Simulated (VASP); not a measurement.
# SiC (F-43m) in VASP: a series of runs, part 2 of 2

VASP 6.6.1.

## Step 3: G0W0 quasiparticle levels, PBE

The input, POSCAR:

```
SiC
1.0
    0.0000000000      2.1790000000      2.1790000000
    2.1790000000      0.0000000000      2.1790000000
    2.1790000000      2.1790000000      0.0000000000
Si C
1 1
Direct
    0.0000000000      0.0000000000      0.0000000000
    0.2500000000      0.2500000000      0.2500000000
```

The input, INCAR.step1:

```
PREC = Accurate ; ENCUT = 500
EDIFF = 1E-8 ; ISMEAR = 0
SIGMA = 0.01 ; LREAL = False
LASPH = True ; NELM = 80
ALGO = Normal ; LWAVE = True
LCHARG = False ; GGA = PE
```

The input, INCAR.step2:

```
PREC = Accurate ; ENCUT = 500
EDIFF = 1E-8 ; ISMEAR = 0
SIGMA = 0.01 ; LREAL = False
LASPH = True ; NELM = 1
ALGO = Exact ; LWAVE = True
LCHARG = False ; GGA = PE
NBANDS = 208 ; LOPTICS = True
ISTART = 1
```

The input, INCAR.step3:

```
PREC = Accurate ; ENCUT = 500
EDIFF = 1E-8 ; ISMEAR = 0
SIGMA = 0.01 ; LREAL = False
LASPH = True ; ALGO = EVGW0
LWAVE = False ; LCHARG = False
GGA = PE ; NELMGW = 1
NBANDS = 208 ; ENCUTGW = 180.0
NOMEGA = 48 ; PRECFOCK = Fast
ISTART = 1 ; NBANDSGW = 12
```

The input, KPOINTS:

```
Automatic mesh
0
Gamma
  2 2 2
```

Potentials or basis: VASP PAW PBE potentials, release 64 (Si_GW, C_GW).

The run is started by

```
> cat potpaw_PBE.64/Si_GW/POTCAR potpaw_PBE.64/C_GW/POTCAR > POTCAR
> cp INCAR.step1 INCAR
> mpirun -np 1 vasp_std > vasp.out
> cp INCAR.step2 INCAR
> mpirun -np 1 vasp_std > vasp.out
> cp INCAR.step3 INCAR
> mpirun -np 1 vasp_std > vasp.out
```

OUTCAR:

```text
PREC = Accurate
   ENCUT = 500
   EDIFF = 1E-8
   ISMEAR = 0
   LREAL = False
   LASPH = True
   GGA = PE
   NELMGW = 1
   ENCUTGW = 180.0
   PRECFOCK = Fast
   ISTART = 1

 ion  position               nearest neighbor table
   1  0.000  0.000  0.000-   2 1.89   2 1.89   2 1.89   2 1.89
   2  0.250  0.250  0.250-   1 1.89   1 1.89   1 1.89   1 1.89

  LATTYP: Found a face centered cubic cell.
 ALAT       =     4.3580000000

  Lattice vectors:

 A1 = (   0.0000000000,   2.1790000000,   2.1790000000)
 A2 = (   2.1790000000,   0.0000000000,   2.1790000000)
 A3 = (   2.1790000000,   2.1790000000,   0.0000000000)

Analysis of symmetry for initial positions (statically):
=====================================================================
 Subroutine PRICEL returns:
 Original cell was already a primitive cell.

[... 143 lines left out ...]
   NELMHF              =     1    number of iterations in the inner HF iteration
   NKREDLFX            =     1    NKREDLFY  =   1   NKREDLFZ  =   1
 non-spin polarized calculation
 Gauss-broadening in eV      SIGMA  =   0.01
  energy-cutoff  :      500.00
  volume of cell :       20.69
 maximum number of plane-waves:       544
 NGX is ok and might be reduce to    24
  NGX = 14; NGY = 14; NGZ = 14
   NGX = 11   NGY = 11   NGZ = 11
 maximum number of plane-waves:       116
 NGX is ok and might be reduce to    14

 QP shifts <psi_nk| G(iteration)W_0 |psi_nk>: iteration 1
 for sc-GW calculations column KS-energies equals QP-energies in previous step
 and V_xc(KS)=  KS-energies - (<T + V_ion + V_H > + <T+V_H+V_ion>^1  + <V_x>^1)

 k-point   1 :       0.0000    0.0000    0.0000
  band No.  KS-energies  QP-energies   sigma(KS)   V_xc(KS)     V^pw_x(r,r')   Z            occupation Imag(sigma)

      1      -7.3380      -8.7276     -14.6566     -12.6184     -21.3543       0.6818       2.0000       0.9860
      2       8.3135       7.5477     -15.8048     -14.8289     -18.8161       0.7847       2.0000       0.0652
      3       8.3135       7.5477     -15.8048     -14.8289     -18.8161       0.7847       2.0000       0.0652
      4       8.3135       7.5477     -15.8048     -14.8289     -18.8161       0.7847       2.0000       0.0652
      5      14.4716      14.6512     -12.8185     -13.0634      -6.3706       0.7337       0.0000      -0.1304
      6      15.1513      15.3831     -11.1429     -11.4411      -5.0772       0.7771       0.0000      -0.1493
      7      15.1513      15.3831     -11.1429     -11.4411      -5.0772       0.7771       0.0000      -0.1493
      8      15.1513      15.3831     -11.1429     -11.4411      -5.0772       0.7771       0.0000      -0.1493
      9      22.3472      22.7455     -10.8893     -11.3701      -4.3303       0.8284       0.0000      -0.2513
     10      22.3472      22.7455     -10.8893     -11.3701      -4.3303       0.8284       0.0000      -0.2513
     11      24.3769      24.2462      -9.6716      -9.5153      -2.5991       0.8365       0.0000      -0.6566
     12      25.1518      25.0546     -10.1458     -10.0281      -2.7489       0.8247       0.0000      -0.7413
[... 20 lines left out ...]
      1      -2.1456      -3.5425     -15.9289     -14.2374     -21.5509       0.8259       2.0000       1.0705
      2       0.2166      -0.8458     -13.8165     -12.4200     -18.0020       0.7607       2.0000       0.2240
      3       4.9554       4.0030     -14.6686     -13.4480     -18.0643       0.7803       2.0000       0.0920
      4       4.9554       4.0030     -14.6686     -13.4480     -18.0643       0.7803       2.0000       0.0920
      5       9.2508       9.0905     -10.4852     -10.2857      -5.0882       0.8036       0.0000      -0.1291
      6      12.2235      12.2232     -10.6228     -10.6224      -5.0161       0.8208       0.0000      -0.1397
      7      22.1307      22.5632     -12.2563     -12.8135      -4.7278       0.7762       0.0000      -0.5912
      8      22.1307      22.5632     -12.2563     -12.8135      -4.7278       0.7762       0.0000      -0.5912
      9      23.1815      23.7792     -13.3407     -14.1375      -6.0009       0.7501       0.0000      -0.4456
     10      27.8744      28.2740     -10.5763     -11.0979      -2.8467       0.7659       0.0000      -0.8233
     11      30.1164      30.7140     -12.0312     -12.7827      -4.6705       0.7951       0.0000      -0.5608
     12      30.1164      30.7140     -12.0312     -12.7827      -4.6705       0.7951       0.0000      -0.5608
```

OUTCAR.step1:

```text
PREC = Accurate
   ENCUT = 500
   EDIFF = 1E-8
   ISMEAR = 0
   LREAL = False
[... 231 lines left out ...]
      0.00000      0.00000      0.00000        -0.000000     -0.000000     -0.000000
      1.08950      1.08950      1.08950         0.000000      0.000000      0.000000
 -----------------------------------------------------------------------------------
    total drift:                                0.000000      0.000000      0.000000

  FREE ENERGIE OF THE ION-ELECTRON SYSTEM (eV)
  ---------------------------------------------------
  free  energy   TOTEN  =       -12.5555496648 eV

  energy  without entropy=      -12.5555496648  energy(sigma->0) =      -12.55554966
```

OUTCAR.step2:

```text
PREC = Accurate
   ENCUT = 500
   EDIFF = 1E-8
   ISMEAR = 0
   LREAL = False
[... 589 lines left out ...]
     0.00000    20.87024    20.87024    20.87024     0.00000    -0.00000    -0.00000
     3.28941    34.93405    34.93405    34.93405     0.00000    -0.00000    -0.00000
     6.57882    -8.27992    -8.27992    -8.27992     0.00000    -0.00000    -0.00000
     9.86822   -13.61298   -13.61298   -13.61298     0.00000     0.00000    -0.00000
    13.15763    -3.81767    -3.81767    -3.81767     0.00000     0.00000     0.00000
    16.44704    -1.80322    -1.80322    -1.80322    -0.00000     0.00000     0.00000
[... 92 lines left out ...]
   322.36200     0.99118     0.99118     0.99118    -0.00000     0.00000     0.00000
   325.65140     0.99136     0.99136     0.99136    -0.00000     0.00000     0.00000
```

Wall time 6.6 s (1 thread of Intel Xeon 6975P-C (Granite Rapids), shared host); peak memory 0.16 GiB.

What came out:

```yaml
Band_gap_on_the_k_mesh_mean-field_level: 0.94 eV, indirect (least direct gap 4.30 eV)
Quasiparticle_gap: 1.54 eV
Least_direct_quasiparticle_gap: 5.09 eV
```

Caveat: the k points lie up to 1.25 Å⁻¹ apart; screening cutoff and mesh are small and nothing is extrapolated, so the quasiparticle values aren't converged.

## Step 4: G0W0 quasiparticle levels, PBE

POSCAR is that of step 3.

The input, INCAR.step1:

```
SYSTEM = SiC
PREC = Accurate
ENCUT = 500
EDIFF = 1E-8
ISMEAR = 0
SIGMA = 0.01
LREAL = .FALSE.
LASPH = .TRUE.
NELM = 60
ALGO = Normal
LWAVE = .TRUE.
LCHARG = .FALSE.
GGA = PE
```

The input, INCAR.step2:

```
SYSTEM = SiC
PREC = Accurate
ENCUT = 500
EDIFF = 1E-8
ISMEAR = 0
SIGMA = 0.01
LREAL = .FALSE.
LASPH = .TRUE.
NELM = 1
ALGO = Exact
LWAVE = .TRUE.
LCHARG = .FALSE.
GGA = PE
NBANDS = 404
LOPTICS = .TRUE.
ISTART = 1
```

The input, INCAR.step3:

```
SYSTEM = SiC
PREC = Accurate
ENCUT = 500
EDIFF = 1E-8
ISMEAR = 0
SIGMA = 0.01
LREAL = .FALSE.
LASPH = .TRUE.
ALGO = EVGW0
LWAVE = .FALSE.
LCHARG = .FALSE.
GGA = PE
NELMGW = 1
NBANDS = 404
ENCUTGW = 200
NOMEGA = 48
PRECFOCK = Fast
ISTART = 1
NBANDSGW = 12
```

The input, KPOINTS:

```
regular mesh
0
G
  2 2 2
  0 0 0
```

Potentials or basis: VASP PAW PBE potentials, release 64 (Si_GW, C_GW).

The run is started by

```
> cat potpaw_PBE.64/Si_GW/POTCAR potpaw_PBE.64/C_GW/POTCAR > POTCAR
> cp INCAR.step1 INCAR
> mpirun -np 1 vasp_std > vasp.out
> cp INCAR.step2 INCAR
> mpirun -np 1 vasp_std > vasp.out
> cp INCAR.step3 INCAR
> mpirun -np 1 vasp_std > vasp.out
```

OUTCAR:

```text
SYSTEM = SiC
   PREC = Accurate
   ENCUT = 500
   EDIFF = 1E-8
   ISMEAR = 0
   LREAL = .FALSE.
   LASPH = .TRUE.
   GGA = PE
   NELMGW = 1
   ENCUTGW = 200
   PRECFOCK = Fast
   ISTART = 1

 ion  position               nearest neighbor table
   1  0.000  0.000  0.000-   2 1.89   2 1.89   2 1.89   2 1.89
[... 179 lines left out ...]
      2       8.3135       7.4999     -15.8654     -14.8289     -18.8161       0.7848       2.0000       0.0804
      3       8.3135       7.4999     -15.8654     -14.8289     -18.8161       0.7848       2.0000       0.0804
      4       8.3135       7.4999     -15.8654     -14.8289     -18.8161       0.7848       2.0000       0.0804
      5      14.4716      14.5703     -12.9301     -13.0634      -6.3706       0.7404       0.0000      -0.1065
      6      15.1513      15.3568     -11.1791     -11.4411      -5.0772       0.7844       0.0000      -0.1470
      7      15.1513      15.3568     -11.1791     -11.4411      -5.0772       0.7844       0.0000      -0.1470
      8      15.1513      15.3568     -11.1791     -11.4411      -5.0772       0.7844       0.0000      -0.1470
      9      22.3472      22.7282     -10.8956     -11.3701      -4.3303       0.8029       0.0000      -0.2044
     10      22.3472      22.7282     -10.8956     -11.3701      -4.3303       0.8029       0.0000      -0.2044
     11      24.3769      24.2162      -9.7065      -9.5153      -2.5991       0.8410       0.0000      -0.6284
     12      25.1518      25.0258     -10.1812     -10.0281      -2.7489       0.8220       0.0000      -0.7678
[... 20 lines left out ...]
      1      -2.1456      -3.5935     -15.9988     -14.2374     -21.5509       0.8221       2.0000       1.0735
      2       0.2166      -0.8814     -13.8700     -12.4200     -18.0020       0.7572       2.0000       0.2537
      3       4.9554       3.9803     -14.7035     -13.4480     -18.0643       0.7767       2.0000       0.1271
      4       4.9554       3.9803     -14.7035     -13.4480     -18.0643       0.7767       2.0000       0.1271
      5       9.2508       9.0853     -10.4912     -10.2857      -5.0882       0.8054       0.0000      -0.1345
      6      12.2235      12.2270     -10.6181     -10.6224      -5.0161       0.8217       0.0000      -0.1178
      7      22.1307      22.5582     -12.2667     -12.8135      -4.7278       0.7818       0.0000      -0.5965
      8      22.1307      22.5582     -12.2667     -12.8135      -4.7278       0.7818       0.0000      -0.5965
      9      23.1815      23.6892     -13.4625     -14.1375      -6.0009       0.7522       0.0000      -0.4249
     10      27.8744      28.2512     -10.6140     -11.0979      -2.8467       0.7787       0.0000      -0.8191
     11      30.1164      30.6913     -12.0524     -12.7827      -4.6705       0.7871       0.0000      -0.5407
     12      30.1164      30.6913     -12.0524     -12.7827      -4.6705       0.7871       0.0000      -0.5407
```

OUTCAR.step1:

```text
SYSTEM = SiC
   PREC = Accurate
   ENCUT = 500
   EDIFF = 1E-8
   ISMEAR = 0
   LREAL = .FALSE.
   LASPH = .TRUE.
[... 230 lines left out ...]
      0.00000      0.00000      0.00000        -0.000000     -0.000000     -0.000000
      1.08950      1.08950      1.08950         0.000000      0.000000      0.000000
 -----------------------------------------------------------------------------------
    total drift:                                0.000000      0.000000      0.000000

  FREE ENERGIE OF THE ION-ELECTRON SYSTEM (eV)
  ---------------------------------------------------
  free  energy   TOTEN  =       -12.5555496648 eV

  energy  without entropy=      -12.5555496648  energy(sigma->0) =      -12.55554966
```

OUTCAR.step2:

```text
SYSTEM = SiC
   PREC = Accurate
   ENCUT = 500
   EDIFF = 1E-8
[... 590 lines left out ...]
  --------------------------------------------------------------------------------------------------------------
     0.00000    19.55235    19.55235    19.55235     0.00000     0.00000     0.00000
     5.01044     2.20854     2.20854     2.20854     0.00000     0.00000     0.00000
    10.02088   -12.88809   -12.88809   -12.88809    -0.00000    -0.00000     0.00000
    15.03132    -3.45410    -3.45410    -3.45410    -0.00000    -0.00000    -0.00000
    20.04176    -0.77138    -0.77138    -0.77138    -0.00000    -0.00000     0.00000
    25.05220    -0.16284    -0.16284    -0.16284    -0.00000    -0.00000     0.00000
[... 92 lines left out ...]
   491.02317     0.99627     0.99627     0.99627    -0.00000    -0.00000    -0.00000
   496.03361     0.99635     0.99635     0.99635    -0.00000    -0.00000    -0.00000
```

Run time: 34 s. Hardware: 1 thread of Intel Xeon 8259CL, shared host; peak memory 0.17 GiB.

Results:

```
Band gap on the k mesh, mean-field level : 0.94 eV, indirect (least direct gap 4.30 eV)
Quasiparticle gap                        : 1.59 eV
Least direct quasiparticle gap           : 5.11 eV
```

Mean-field levels at points of the mesh, in eV from the valence-band top:
```tsv
k point	band 1	band 2	band 3	band 4	band 5	band 6	band 7	band 8
(0.00, 0.00, 0.00)	-15.65	0.00	0.00	0.00	6.16	6.84	6.84	6.84
(0.50, 0.00, 0.00)	-11.98	-8.85	-1.11	-1.11	5.15	6.76	6.76	9.87
(0.50, 0.50, 0.00)	-10.46	-8.10	-3.36	-3.36	0.94	3.91	13.82	13.82
```

Caveat: the k points lie up to 1.25 Å⁻¹ apart; screening cutoff and mesh are small and nothing is extrapolated, so the quasiparticle values aren't converged. A k mesh can miss the band edges.

A second look at the settings:

There is a warning in the output of the VASP runs behind these results:

```
Automatic setting of frequency mesh for GW failed. Frequency mesh
properly not suitable for determining QP energies. Consider
increasing number of kpoints.
```

The frequency grid is too coarse. The warning speaks of k-points, but it appears when OMEGAMAX/NOMEGA is more than about half the Kohn–Sham gap, and a denser frequency grid ends it on the same k mesh.

Each run in the table below was done again with the change shown and all else as before, and then once more to test whether that is enough. The warning no longer appears.

| run | change | quantity | first run | second run | third run |
| --- | --- | --- | --- | --- | --- |
| step 4: SiC, PBE, 2×2×2 mesh, NBANDS 404, ENCUTGW 200 | NOMEGA 48 → 96, OMEGAMAX default → 30, then NOMEGA 192 | quasiparticle gap (eV) | 1.59 | 1.54 | 1.64 |
| step 3: SiC, PBE, 2×2×2 mesh, NBANDS 208, ENCUTGW 180 | NOMEGA 48 → 96, OMEGAMAX default → 30, then NOMEGA 192 | quasiparticle gap (eV) | 1.54 | 1.53 | 1.59 |

The first change moves the values by up to 0.05 eV, and the next by up to 0.10 eV, which is a guide to the uncertainty that this setting still leaves. The k mesh, the bands and the response cutoff are unchanged, so this says nothing about their convergence.

All runs used VASP 6.6.1, the later ones in a build with local bug fixes that don't change this comparison. The second runs took 9.4 s to 17 s each on one core of an Intel Xeon, on a shared host.
